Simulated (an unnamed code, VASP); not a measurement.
This is a calculation of SbW2 for VASP 6.6.1.

Contents of INCAR:

```
SYSTEM = SbW2
  PREC = Accurate
  ENCUT = 600
  EDIFF = 1E-6
  ISMEAR = -1
  SIGMA = 0.05
  LREAL = .False.
  LASPH = .True.
  NELM = 100
  ALGO = Fast
  ISIF = 3
  LWAVE = .False.
  LCHARG = .False.
  GGA = RE
  IBRION = 2
  NSW = 60
  EDIFFG = -0.02
```

Contents of KPOINTS:

```
regular mesh
0
Gamma
  7 7 7
  0 0 0
```

Contents of POSCAR:

```
SbW2
1.0
    0.0000000000      3.1330100000      3.1330100000
    3.1330100000      0.0000000000      3.1330100000
    3.1330100000      3.1330100000      0.0000000000
Sb W
1 2
Direct
    0.5000000000      0.5000000000      0.5000000000
    0.2500000000      0.2500000000      0.2500000000
    0.7500000000      0.7500000000      0.7500000000
```

Potentials or basis: VASP PAW PBE potentials, release 64 (Sb, W_sv).

Command:

```bash
$ cat potpaw_PBE.64/Sb/POTCAR potpaw_PBE.64/W_sv/POTCAR > POTCAR
$ mpirun -np 1 vasp_std > vasp.out
```

Set up the same calculation for the unnamed code. Potentials there: unnamed-code PAW.

As run (the cutoff follows the program's own potentials):

File input.yaml:

```yaml
crystal:
  lattice:
    - [0.0, 3.13301, 3.13301]
    - [3.13301, 0.0, 3.13301]
    - [3.13301, 3.13301, 0.0]
  atoms:
    - { symbol: Sb, position: [0.5, 0.5, 0.5] }
    - { symbol: W, position: [0.25, 0.25, 0.25] }
    - { symbol: W, position: [0.75, 0.75, 0.75] }
hamiltonian:
  xc: revpbe
  pseudopotentials: { kind: paw }
kpoints:
  mp_grid: { grid: [7, 7, 7] }
scf:
  occupations: { method: fermi_dirac, width: 0.05 }
output:
  forces: true
  stress: true
  eigenvalues: true
relax:
  f_tol: 0.01
  max_steps: 40
  cell: { stress_tol: 0.05 }
```

Potentials or basis: unnamed-code PAW.

Command:

```console
$ dft run input.yaml --threads 2 --pin off --max-ram 5632MiB --backend cpu --events-out ev --progress --plain --runs-dir out
```

Both were run:

|  | VASP | unnamed code | unnamed code less VASP |
| --- | --- | --- | --- |
| gap on the k mesh at the Fermi level, each at its own relaxed structure (eV) | none | none | - |
| relaxed volume (Å³/atom) | 20.74 | 20.73 | -0.017 |
| relaxed cell length with the largest relative difference (Å) | 4.448 | 4.447 | -0.0012 |

VASP's potentials were made for PBE, not for revPBE. A gap of «none» marks a metal or a gap that the smearing closes. VASP's potentials hold 33 valence electrons a cell and the unnamed code's 43, so a difference there can come from the potentials and not from the codes.

Spin-orbit coupling is off throughout. Noted on VASP's run: too few bands were computed for a metal, which may touch its energy and stress. Noted on the unnamed code's run: the plane-wave basis is chosen anew once the cell has moved, so the energies of steps on either side of that aren't comparable.

Cost of the runs:

|  | VASP | unnamed code |
| --- | --- | --- |
| wall time | not given | 4.9 s |
| run on | 1 core | 2 threads |
| processor | Intel Xeon 6975P-C (Granite Rapids) | Arm Neoverse V2 |
| launch command | `mpirun -np 1 vasp_std > vasp.out` | `dft run input.yaml --threads 2 --pin off --max-ram 5632MiB --backend cpu --events-out ev --progress --plain --runs-dir out` |

Each time is that of a single run on a host shared with other jobs, which can slow it. The unnamed code's time covers its whole relaxation, of 5 steps. The unnamed code was a development build.

Follow-up:

There is a warning in the output of the VASP run above:

```
Your highest band is occupied at some k-points! Unless you are
performing a calculation for an insulator or semiconductor, without
unoccupied bands, you have included TOO FEW BANDS!! Please increase
the parameter NBANDS in file INCAR to ensure that the highest band
is unoccupied at all k-points. It is always recommended to include
a few unoccupied bands to accelerate the convergence of
molecular-dynamics runs (even for insulators or semiconductors),
since the presence of unoccupied bands improves wavefunction
prediction and helps to suppress 'band-crossings'.
```

With 20 bands the highest one wasn't always empty. A run without an empty band can't tell whether further states should be occupied, and if they should, its results are off.

The run was repeated with this line in the INCAR, all else as before:

```
NBANDS = 28
```

The warning no longer appears.

|  | first run | second run |
| --- | --- | --- |
| relaxed volume per atom (Å³) | 20.74 | 20.74 |
| relaxed length of the first cell vector (Å) | 4.448 | 4.448 |

Here the values hardly move, which could only be known by checking.

Both runs used VASP 6.6.1, the later one in a build with local bug fixes that don't change this comparison.
